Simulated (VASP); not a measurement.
# GW on NaCl: a test of the settings, part 2 of 2

Aim: test the GW correction to the gap of NaCl. The starting structure is a measured crystal structure from the Crystallography Open Database. Cell and atoms stay as given.

VASP 6.6.1.

Results so far: G0W0 (response cutoff 100 eV, 4×4×4 mesh) 7.77 eV; G0W0 (response cutoff 160 eV, 4×4×4 mesh) 7.93 eV.

The database entry behind the starting cell differs from later determinations by our own check (about 0.6 % short), so it need not match the best structure at ambient conditions.

## (4) G0W0 (response cutoff 240 eV, 4×4×4 mesh)

Level of this step: G0W0 on LDA; plane waves and PAW (Cl_GW, Na_sv_GW) (VASP).

It reads the orbitals and their derivatives (WAVECAR and WAVEDER) of a run with the empty bands, which follows a ground-state run; neither is shown.

INCAR

```
SYSTEM = NaCl
PREC = Accurate
ENCUT = 400
ISMEAR = 0
SIGMA = 0.01
LREAL = .FALSE.
GGA = CA
NBANDS = 372
ALGO = EVGW0
NELMGW = 1
ENCUTGW = 240
NOMEGA = 40
PRECFOCK = Fast
NBANDSGW = 16
LWAVE = .FALSE.
LCHARG = .FALSE.
```

POSCAR

```
NaCl
1.0
    0.0000000000      2.8017500000      2.8017500000
    2.8017500000      0.0000000000      2.8017500000
    2.8017500000      2.8017500000      0.0000000000
Cl Na
1 1
Direct
    0.5000000000      0.5000000000      0.5000000000
    0.0000000000      0.0000000000      0.0000000000
```

KPOINTS

```
Automatic mesh
0
Gamma
4 4 4
0 0 0
```

PAW data sets: Cl_GW and Na_sv_GW (LDA family, release 64).

Started as:

```sh
> mpirun -np 4 vasp_std
```

The log of the run:

```text
[banner, memory and clock lines left out]
running    4 mpi-ranks, on    1 nodes
[...]
|                                                                             |
|           W    W    AA    RRRRR   N    N  II  N    N   GGGG   !!!           |
|           W    W   A  A   R    R  NN   N  II  NN   N  G    G  !!!           |
|           W    W  A    A  R    R  N N  N  II  N N  N  G       !!!           |
|           W WW W  AAAAAA  RRRRR   N  N N  II  N  N N  G  GGG   !            |
|           WW  WW  A    A  R   R   N   NN  II  N   NN  G    G                |
|           W    W  A    A  R    R  N    N  II  N    N   GGGG   !!!           |
|                                                                             |
|     The default for ENCUTGWSOFT is different in this version of VASP.       |
|     please manually set ENCUTGWSOFT =240 in the INCAR file.                 |
|                                                                             |

 LDA part: xc-table for (Slater(with rela. corr.)+CA(PZ))
[...]
total number of BLAS operations       2093.72 Gflops
NQ=   4    0.2500    0.2500    0.0000,
|.........|.........|.........|.........|.........|.........|.........|.........
 performed       2858000 updates of chi_q(r,r)
 total number of BLAS operations       2895.20 Gflops
NQ=   5    0.5000    0.2500    0.0000,
|.........|.........|.........|.........|.........|.........|.........|.........
 performed       3944000 updates of chi_q(r,r)
 total number of BLAS operations       4085.65 Gflops
NQ=   6   -0.2500    0.2500    0.0000,
|.........|.........|.........|.........|.........|.........|.........|.........
 performed       4911000 updates of chi_q(r,r)
 total number of BLAS operations       5163.00 Gflops
NQ=   7    0.5000    0.5000    0.0000,
|.........|.........|.........|.........|.........|.........|.........|.........
 performed       5545000 updates of chi_q(r,r)
 total number of BLAS operations       5927.31 Gflops
NQ=   8   -0.2500    0.5000    0.2500,
|.........|.........|.........|.........|.........|.........|.........|.........
 performed       6370000 updates of chi_q(r,r)
 total number of BLAS operations       6880.45 Gflops
 resolving degeneracies of screened two electron integrals

 calculate QP shifts <psi_nk| G(iteration)W_0 |psi_nk>: iteration 1
 entering main loop
[key lines of the parts left out:]
E-fermi :   1.3675
```

Wall time 81 s (4 MPI ranks of Intel Xeon Platinum 8488C (Sapphire Rapids), shared host); peak memory 1.4 GiB.

OUTCAR, selected parts (step 4):

```text
 QP shifts <psi_nk| G(iteration)W_0 |psi_nk>: iteration 1
 for sc-GW calculations column KS-energies equals QP-energies in previous step
 and V_xc(KS)=  KS-energies - (<T + V_ion + V_H > + <T+V_H+V_ion>^1  + <V_x>^1)
 k-point   1 :       0.0000    0.0000    0.0000
  band No.  KS-energies  QP-energies   sigma(KS)   V_xc(KS)     V^pw_x(r,r')   Z            occupation Imag(sigma)
    ...
      5     -13.6461     -15.5007     -17.4392     -14.8429     -24.1273       0.7143       2.0000       1.7879
      6      -1.0211      -3.0443     -17.1370     -14.5787     -18.8157       0.7908       2.0000       0.2428
      7      -1.0211      -3.0443     -17.1370     -14.5787     -18.8157       0.7908       2.0000       0.2428
      8      -1.0211      -3.0443     -17.1370     -14.5787     -18.8157       0.7908       2.0000       0.2428
      9       3.7561       4.9885      -7.4071      -8.8669      -4.2470       0.8442       0.0000      -0.1895
     10       9.7495      11.2187      -6.9835      -8.7420      -3.4851       0.8355       0.0000      -0.2482
     11       9.7495      11.2187      -6.9835      -8.7420      -3.4851       0.8355       0.0000      -0.2482
     12       9.7495      11.2187      -6.9835      -8.7420      -3.4851       0.8355       0.0000      -0.2482
    ...

[... 1 part as in an earlier step ...]

[... 2 further parts left out ...]
[key lines of the parts left out:]
E-fermi :   1.3675
```

G0W0 (response cutoff 240 eV, 4×4×4 mesh): the quasiparticle gap on this mesh is 8.033 eV, +3.256 eV from the LDA gap on the same points, with 372 bands.

## (5) GW0 with iterated eigenvalues (response cutoff 160 eV, 4×4×4 mesh)

It reads the orbitals and their derivatives (WAVECAR and WAVEDER) of a run with the empty bands, which follows a ground-state run; neither is shown.

INCAR: that of step 4 with these lines changed.

```diff
@@ -7,6 +7,6 @@
 GGA = CA
-NBANDS = 372
+NBANDS = 204
 ALGO = EVGW0
-NELMGW = 1
-ENCUTGW = 240
+NELMGW = 4
+ENCUTGW = 160
 NOMEGA = 40
```

POSCAR is that of step 4.

KPOINTS is that of step 4.

Started as:

```sh
> mpirun -np 4 vasp_std
```

The log of the run:

```text
[banner, memory and clock lines left out]
running    4 mpi-ranks, on    1 nodes
[...]
[... a notice as in an earlier step ...]

 LDA part: xc-table for (Slater(with rela. corr.)+CA(PZ))
 , standard interpolation
 found WAVECAR, reading the header
 POSCAR, INCAR and KPOINTS ok, starting setup
[...]
reading WAVECAR
 the WAVECAR file was read successfully
 initial charge from wavefunction
 available memory per node:    134.07 GB, setting MAXMEM to    137290

 The Fermi energy was updated, please check that it is located mid-gap
 values below the HOMO (VB) or above the LUMO (CB) will cause erroneous energies
 E-fermi :   1.3675

 calculate exact exchange contribution
 the WAVEDER file was read successfully
energies w=
    0.000    0.000    1.952    0.000    3.894    0.000    5.816    0.000
    7.709    0.000    9.567    0.000   11.388    0.000   13.170    0.000
   14.914    0.000   16.623    0.000   18.302    0.000   19.954    0.000
[...]
total number of BLAS operations        351.56 Gflops
NQ=   4    0.2500    0.2500    0.0000,
|.........|.........|.........|.........|.........|.........|.........|.........
 performed       1551000 updates of chi_q(r,r)
 total number of BLAS operations        495.92 Gflops
NQ=   5    0.5000    0.2500    0.0000,
|.........|.........|.........|.........|.........|.........|.........|.........
 performed       2143000 updates of chi_q(r,r)
 total number of BLAS operations        693.14 Gflops
NQ=   6   -0.2500    0.2500    0.0000,
|.........|.........|.........|.........|.........|.........|.........|.........
 performed       2670000 updates of chi_q(r,r)
 total number of BLAS operations        855.14 Gflops
NQ=   7    0.5000    0.5000    0.0000,
|.........|.........|.........|.........|.........|.........|.........|.........
 performed       3014000 updates of chi_q(r,r)
 total number of BLAS operations        972.03 Gflops
NQ=   8   -0.2500    0.5000    0.2500,
|.........|.........|.........|.........|.........|.........|.........|.........
 performed       3462000 updates of chi_q(r,r)
 total number of BLAS operations       1127.35 Gflops
 resolving degeneracies of screened two electron integrals

 calculate QP shifts <psi_nk| G(iteration)W_0 |psi_nk>: iteration 4
 entering main loop
```

The job ended after 1.8 min (4 MPI ranks; peak memory 0.88 GiB; 6.9 min of CPU time).

From OUTCAR (step 5):

```text
 QP shifts <psi_nk| G(iteration)W_0 |psi_nk>: iteration 2
 k-point   1 :       0.0000    0.0000    0.0000
  band No. old QP-enery  QP-energies   sigma(KS)   T+V_ion+V_H  V^pw_x(r,r')   Z            occupation Imag(sigma)
    ...
      5     -15.3284     -15.7965     -17.1794       1.1968     -24.1273       0.7154       2.0000       1.7389
      6      -2.8851      -3.1823     -16.8168      13.5576     -18.8157       0.7944       2.0000       0.2441
      7      -2.8851      -3.1823     -16.8168      13.5576     -18.8157       0.7944       2.0000       0.2441
      8      -2.8851      -3.1823     -16.8168      13.5576     -18.8157       0.7944       2.0000       0.2441
      9       5.0413       5.1942      -7.4011      12.6230      -4.2470       0.8468       0.0000      -0.1966
     10      11.2658      11.4487      -7.0071      18.4915      -3.4851       0.8364       0.0000      -0.2579
     11      11.2658      11.4487      -7.0071      18.4915      -3.4851       0.8364       0.0000      -0.2579
     12      11.2658      11.4487      -7.0071      18.4915      -3.4851       0.8364       0.0000      -0.2579
    ...

 QP shifts <psi_nk| G(iteration)W_0 |psi_nk>: iteration 3
 k-point   1 :       0.0000    0.0000    0.0000
  band No. old QP-enery  QP-energies   sigma(KS)   T+V_ion+V_H  V^pw_x(r,r')   Z            occupation Imag(sigma)
    ...
      5     -15.7965     -15.9088     -17.1503       1.1968     -24.1273       0.7154       2.0000       1.7709
      6      -3.1823      -3.2341     -16.8050      13.5576     -18.8157       0.7952       2.0000       0.2446
      7      -3.1823      -3.2341     -16.8050      13.5576     -18.8157       0.7952       2.0000       0.2446
      8      -3.1823      -3.2341     -16.8050      13.5576     -18.8157       0.7952       2.0000       0.2446
      9       5.1942       5.2118      -7.4080      12.6230      -4.2470       0.8472       0.0000      -0.1971
     10      11.4487      11.4704      -7.0169      18.4915      -3.4851       0.8367       0.0000      -0.2586
     11      11.4487      11.4704      -7.0169      18.4915      -3.4851       0.8367       0.0000      -0.2586
     12      11.4487      11.4704      -7.0169      18.4915      -3.4851       0.8367       0.0000      -0.2586
    ...

 QP shifts <psi_nk| G(iteration)W_0 |psi_nk>: iteration 4
 k-point   1 :       0.0000    0.0000    0.0000
  band No. old QP-enery  QP-energies   sigma(KS)   T+V_ion+V_H  V^pw_x(r,r')   Z            occupation Imag(sigma)
    ...
      5     -15.9088     -15.9340     -17.1408       1.1968     -24.1273       0.7161       2.0000       1.7830
      6      -3.2341      -3.2436     -16.8037      13.5576     -18.8157       0.7952       2.0000       0.2446
      7      -3.2341      -3.2436     -16.8037      13.5576     -18.8157       0.7952       2.0000       0.2446
      8      -3.2341      -3.2436     -16.8037      13.5576     -18.8157       0.7952       2.0000       0.2446
      9       5.2118       5.2135      -7.4092      12.6230      -4.2470       0.8472       0.0000      -0.1972
     10      11.4704      11.4728      -7.0183      18.4915      -3.4851       0.8365       0.0000      -0.2587
     11      11.4704      11.4728      -7.0183      18.4915      -3.4851       0.8365       0.0000      -0.2587
     12      11.4704      11.4728      -7.0183      18.4915      -3.4851       0.8365       0.0000      -0.2587
    ...

[... 3 parts as in an earlier step ...]

[... 1 further part left out ...]
[key lines of the parts left out:]
E-fermi :   1.3675
```

GW0 with iterated eigenvalues (response cutoff 160 eV, 4×4×4 mesh): the quasiparticle gap on this mesh is 8.457 eV, +3.680 eV from the LDA gap on the same points, with 204 bands.

## (6) G0W0 (response cutoff 100 eV, 6×6×6 mesh)

It reads the orbitals and their derivatives (WAVECAR and WAVEDER) of a run with the empty bands, which follows a ground-state run; neither is shown.

INCAR: that of step 5 with these lines changed.

```diff
@@ -7,6 +7,6 @@
 GGA = CA
-NBANDS = 204
+NBANDS = 100
 ALGO = EVGW0
-NELMGW = 4
-ENCUTGW = 160
+NELMGW = 1
+ENCUTGW = 100
 NOMEGA = 40
```

POSCAR is that of step 5.

KPOINTS

```
Automatic mesh
0
Gamma
6 6 6
0 0 0
```

Started as:

```sh
> mpirun -np 4 vasp_std
```

The log of the run:

```text
[banner, memory and clock lines left out]
running    4 mpi-ranks, on    1 nodes
[...]
[... a notice as in an earlier step ...]

 LDA part: xc-table for (Slater(with rela. corr.)+CA(PZ))
 , standard interpolation
 found WAVECAR, reading the header
 POSCAR, INCAR and KPOINTS ok, starting setup
[...]
reading WAVECAR
 the WAVECAR file was read successfully
 initial charge from wavefunction
 available memory per node:    129.56 GB, setting MAXMEM to    132666

 The Fermi energy was updated, please check that it is located mid-gap
 values below the HOMO (VB) or above the LUMO (CB) will cause erroneous energies
 E-fermi :   1.3655

 calculate exact exchange contribution
 the WAVEDER file was read successfully
energies w=
    0.000    0.000    1.919    0.000    3.828    0.000    5.718    0.000
    7.581    0.000    9.410    0.000   11.204    0.000   12.960    0.000
   14.679    0.000   16.363    0.000   18.017    0.000   19.646    0.000
[...]
total number of BLAS operations        642.60 Gflops
NQ=  12   -0.3333    0.3333    0.0000,
|.........|.........|.........|.........|.........|.........|.........|.........
 performed       8634000 updates of chi_q(r,r)
 total number of BLAS operations        705.10 Gflops
NQ=  13    0.5000    0.5000    0.0000,
|.........|.........|.........|.........|.........|.........|.........|.........
 performed       9099000 updates of chi_q(r,r)
 total number of BLAS operations        736.60 Gflops
NQ=  14    0.5000    0.3333    0.1667,
|.........|.........|.........|.........|.........|.........|.........|.........
 performed      10037000 updates of chi_q(r,r)
 total number of BLAS operations        813.21 Gflops
NQ=  15   -0.3333    0.3333    0.1667,
|.........|.........|.........|.........|.........|.........|.........|.........
 performed      10892000 updates of chi_q(r,r)
 total number of BLAS operations        878.94 Gflops
NQ=  16   -0.3333    0.5000    0.1667,
|.........|.........|.........|.........|.........|.........|.........|.........
 performed      11657000 updates of chi_q(r,r)
 total number of BLAS operations        945.22 Gflops
 resolving degeneracies of screened two electron integrals

 calculate QP shifts <psi_nk| G(iteration)W_0 |psi_nk>: iteration 1
 entering main loop
```

Wall time 94 s (4 MPI ranks); peak memory 1.1 GiB.

From OUTCAR (step 6):

```text
 QP shifts <psi_nk| G(iteration)W_0 |psi_nk>: iteration 1
 for sc-GW calculations column KS-energies equals QP-energies in previous step
 and V_xc(KS)=  KS-energies - (<T + V_ion + V_H > + <T+V_H+V_ion>^1  + <V_x>^1)
 k-point   1 :       0.0000    0.0000    0.0000
  band No.  KS-energies  QP-energies   sigma(KS)   V_xc(KS)     V^pw_x(r,r')   Z            occupation Imag(sigma)
    ...
      5     -13.6494     -15.0803     -16.8466     -14.8431     -24.1280       0.7142       2.0000       1.7933
      6      -1.0241      -2.6476     -16.6223     -14.5788     -18.7734       0.7945       2.0000       0.2398
      7      -1.0241      -2.6476     -16.6223     -14.5788     -18.7734       0.7945       2.0000       0.2398
      8      -1.0241      -2.6476     -16.6223     -14.5788     -18.7734       0.7945       2.0000       0.2398
      9       3.7551       5.1087      -7.2708      -8.8675      -4.3118       0.8477       0.0000      -0.1842
     10       9.7485      11.3703      -6.8082      -8.7432      -3.4997       0.8382       0.0000      -0.2469
     11       9.7485      11.3703      -6.8082      -8.7432      -3.4997       0.8382       0.0000      -0.2469
     12       9.7485      11.3703      -6.8082      -8.7432      -3.4997       0.8382       0.0000      -0.2469
    ...

[... 1 part as in an earlier step ...]

[... 2 further parts left out ...]
[key lines of the parts left out:]
E-fermi :   1.3655
```

G0W0 (response cutoff 100 eV, 6×6×6 mesh): the quasiparticle gap on this mesh is 7.756 eV, +2.977 eV from the LDA gap on the same points, with 100 bands.

## (7) The runs compared

```csv
run,LDA gap on the mesh (eV),GW gap (eV),correction (eV),bands
"G0W0 (response cutoff 100 eV, 4×4×4 mesh)",4.777,7.77,2.992,100
"G0W0 (response cutoff 160 eV, 4×4×4 mesh)",4.777,7.926,3.149,204
"G0W0 (response cutoff 240 eV, 4×4×4 mesh)",4.777,8.033,3.256,372
"GW0 with iterated eigenvalues (response cutoff 160 eV, 4×4×4 mesh)",4.777,8.457,3.68,204
"G0W0 (response cutoff 100 eV, 6×6×6 mesh)",4.779,7.756,2.977,100
```

## (8) What came out

```json
{
 "gap, G0W0 (response cutoff 100 eV, 4×4×4 mesh)": "7.770 eV",
 "gap, G0W0 (response cutoff 160 eV, 4×4×4 mesh)": "7.926 eV",
 "gap, G0W0 (response cutoff 240 eV, 4×4×4 mesh)": "8.033 eV",
 "gap, GW0 with iterated eigenvalues (response cutoff 160 eV, 4×4×4 mesh)": "8.457 eV",
 "gap, G0W0 (response cutoff 100 eV, 6×6×6 mesh)": "7.756 eV"
}
```

The correction to the LDA gap of NaCl is +2.992 eV at a response cutoff of 100 eV, +3.149 eV at a response cutoff of 160 eV, +3.256 eV at a response cutoff of 240 eV. The number of bands rises with the cutoff. On a 6×6×6 mesh in place of 4×4×4 the correction is +2.977 eV against +2.992 eV. Iterating the eigenvalues in G raises the gap by +0.531 eV. From a response cutoff of 160 to 240 eV the correction still moves by +0.106 eV, so cutoff and bands aren't shown to be converged. The LDA gap along the bands, from another run on this structure, is 4.771 eV. On the 4×4×4 mesh it is 4.777 eV, so this mesh comes close to the edges. On the 6×6×6 mesh it is 4.779 eV, so this mesh comes close to the edges. Further runs on this material are not shown.

## Correction: the frequency grid was too coarse

VASP gave no warning about it, but the frequency grid of the run of step 5 is coarse. With NOMEGA = 40 and the range left to VASP, the grid reaches 227 eV, and near 10 eV its points lie 1.82 eV apart. A coarse grid also brings a wide broadening, because the default CSHIFT goes as OMEGAMAX/NOMEGA, and that shifts the quasiparticle levels.

The rerun takes more frequencies, sets the end of the grid's dense part (OMEGAMAX), and fixes CSHIFT so that grid and broadening can be tested one at a time. After a fresh ground state and empty bands, the GW step runs with these changes:

```diff
-NOMEGA = 40
+NOMEGA = 384
+MAXMEM = 1400
+OMEGAMAX = 30
+CSHIFT = 0.2
```

MAXMEM only caps each rank's memory. Started by `mpirun -np 6 vasp_std`, it gives these band edges in OUTCAR:

```text
 k-point   1 :       0.0000    0.0000    0.0000
  band No. old QP-enery  QP-energies   sigma(KS)   T+V_ion+V_H  V^pw_x(r,r')   Z            occupation Imag(sigma)
    ...
      8      -3.2010      -3.2104     -16.7705      13.5576     -18.8157       0.7907       2.0000       0.0253
      9       5.1548       5.1562      -7.4666      12.6230      -4.2470       0.8519       0.0000      -0.0350
```

One finer run alone wouldn't show convergence, so it is part of a series:

| run | NOMEGA | OMEGAMAX (eV) | CSHIFT (eV) | spacing near 10 eV (eV) | gap (eV) | wall time |
| --- | --- | --- | --- | --- | --- | --- |
| first run | 40 | default | default | 1.82 | 8.457 | 1.8 min |
| the same again | 40 | default | default | 1.82 | 8.458 | 2.1 min |
| test | 192 | 30 | 0.4 | 0.30 | 8.381 | 2.8 min |
| test | 192 | 30 | 0.2 | 0.30 | 8.367 | 3.1 min |
| rerun | 384 | 30 | 0.2 | 0.15 | 8.367 | 4.8 min |

Doubling the grid from 192 to 384 points moves the gap by 1 meV. Halving the broadening from 0.4 to 0.2 eV moves it by 14 meV. That leaves about 0.02 eV of doubt from the frequency integration. The first run was on 4 MPI ranks of Intel Xeon Platinum 8488C (Sapphire Rapids), shared host. The new runs used another build of VASP 6.6.1, on 6 MPI ranks of AMD EPYC (Zen 4) in a virtual machine, shared host.

Each of these GW runs was repeated in this way:

| run | first gap (eV) | rerun (eV) | change (eV) | NOMEGA | last doubling (eV) | wall time, on various hosts |
| --- | --- | --- | --- | --- | --- | --- |
| G0W0 on LDA, 100 bands, ENCUTGW 100 eV, 4×4×4 mesh | 7.770 | 7.700 | -0.070 | 40 → 384 | -0.009 | 16 s (4 ranks) → 27 s (4 ranks) |
| G0W0 on LDA, 204 bands, ENCUTGW 160 eV, 4×4×4 mesh | 7.926 | 7.851 | -0.075 | 40 → 768 | -0.005 | 31 s (4 ranks) → 93 s (6 ranks) |
| evGW0 on LDA, 204 bands, ENCUTGW 160 eV, 4×4×4 mesh (step 5) | 8.457 | 8.367 | -0.091 | 40 → 384 | -0.001 | 1.8 min (4 ranks) → 4.8 min (6 ranks) |
| G0W0 on LDA, 372 bands, ENCUTGW 240 eV, 4×4×4 mesh (step 4) | 8.033 | 7.966 | -0.066 | 40 → 384 | +0.001 | 81 s (4 ranks) → 2.2 min (6 ranks) |
| G0W0 on LDA, 100 bands, ENCUTGW 100 eV, 6×6×6 mesh (step 6) | 7.756 | 7.686 | -0.070 | 40 → 384 | -0.002 | 94 s (4 ranks) → 3 min (5 ranks) |

The coarse grids put every gap too high, by 0.07 to 0.09 eV. The reruns' values replace them. Differences between these gaps change by up to 0.024 eV. Any other number above that rests on the quasiparticle levels is still that of the coarse grid. The reruns keep the bands, response cutoff and k mesh of the first, so they say nothing about convergence in those.

[Lines on the potential files, build, host, timing and source positions are cut from VASP's logs without a mark.]

[Logs are printed without paths, hosts, clocks, repeated set-up lines and the standing remarks that a program may print on its own settings, such as how far it seeks lower states.]

[Hosts, paths, dates, database ids (printed as entryN), source tags and the programs' standing remarks are cut or masked in the printed files.]
